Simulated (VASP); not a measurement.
Runs of VASP 6.6.1 on SbW2. Symmetry: Fm-3m, No. 225, cubic system. Conventional cell: a = 6.266 Å, b = 6.266 Å, c = 6.266 Å, α = 90.00°, β = 90.00°, γ = 90.00°. Sb (site symmetry m-3m) has 8 W at 2.71 Å as nearest neighbours. Around W (site symmetry -43m) lie 4 Sb at 2.71 Å. The cell comes from a database or a generator and needn't be the stable form of this composition.

| task | level | potentials or basis | cell | k mesh | cutoff (eV) | smearing | pressure (GPa) | V0 (Å³/atom) |
| --- | --- | --- | --- | --- | --- | --- | --- | --- |
| relaxation of the atoms | PBEsol | VASP PAW PBE potentials, release 64 (Sb, W_sv) | atoms relaxed | 7 × 7 × 7 | 520 | methfessel-paxton 0.1 eV | -5.3 | - |
| relaxation of cell and atoms | vdW-DF-cx | VASP PAW PBE potentials, release 64 (Sb, W_sv) | relaxed | 7 × 7 × 7 | 600 | fermi-dirac 0.05 eV | -0.1 | 20.05 |
| relaxation of cell and atoms | LDA | VASP PAW LDA potentials, release 64 (Sb, W_sv) | relaxed | 7 × 7 × 7 | 600 | fermi-dirac 0.05 eV | 0.0 | 19.58 |
| band structure | r2SCAN | VASP PAW PBE potentials, release 64 (Sb, W_sv) | as given | 5 × 5 × 5 | 520 | fermi-dirac 0.05 eV | (a) | - |
| single point | PBE | VASP PAW PBE potentials, release 64 (Sb, W_sv) | as given | 7 × 7 × 7 | 520 | fermi-dirac 0.05 eV | 0.2 | - |

Alike in all rows: no spin polarisation.

Estimate the missing entries.

(a) -1.9.

Caveats: the PAW data sets were made with another functional, which shifts forces and pressure a little (some runs).

Wall-clock times with 3 atoms in the input: PBE single point, 15 s; PBEsol relaxation, 18 s; LDA cell relaxation, 56 s; vdW-DF-cx cell relaxation, 3.4 min; r2SCAN band structure, 6.5 min. They ran on one MPI rank of Intel Xeon 6975P-C (Granite Rapids) or Intel Xeon Platinum 8559C (Emerald Rapids). Launch command: `mpirun -np 1 vasp_std > vasp.out`. Each time covers all that its run computed. The hosts were shared with other jobs.

Follow-up:

There is a warning in the output of some of the VASP runs behind these results:

```
Your highest band is occupied at some k-points! Unless you are
performing a calculation for an insulator or semiconductor, without
unoccupied bands, you have included TOO FEW BANDS!! Please increase
the parameter NBANDS in file INCAR to ensure that the highest band
is unoccupied at all k-points. It is always recommended to include
a few unoccupied bands to accelerate the convergence of
molecular-dynamics runs (even for insulators or semiconductors),
since the presence of unoccupied bands improves wavefunction
prediction and helps to suppress 'band-crossings'.
```

With so few bands the highest one wasn't always empty. A run without an empty band can't tell whether further states should be occupied, and if they should, its results are off.

Each run in the table below was done again with the change shown and all else as before. The warning no longer appears. No other runs are compared here.

| run | change | quantity | first run | second run |
| --- | --- | --- | --- | --- |
| SbW2, PBEsol, 7×7×7 mesh | NBANDS default → 28 | pressure (GPa) | -5.27 | -5.24 |
| SbW2, LDA, 7×7×7 mesh | NBANDS default → 28 | relaxed volume per atom (Å³) | 19.58 | 19.59 |
| SbW2, vdW-DF-cx, 7×7×7 mesh | NBANDS default → 28 | relaxed volume per atom (Å³) | 20.05 | 20.05 |

The values in the table hardly move, which could only be known by checking.

All runs used VASP 6.6.1, the later ones in a build with local bug fixes. The second runs took 19 s to 11 min each on one core of an Intel Xeon, on a shared host.
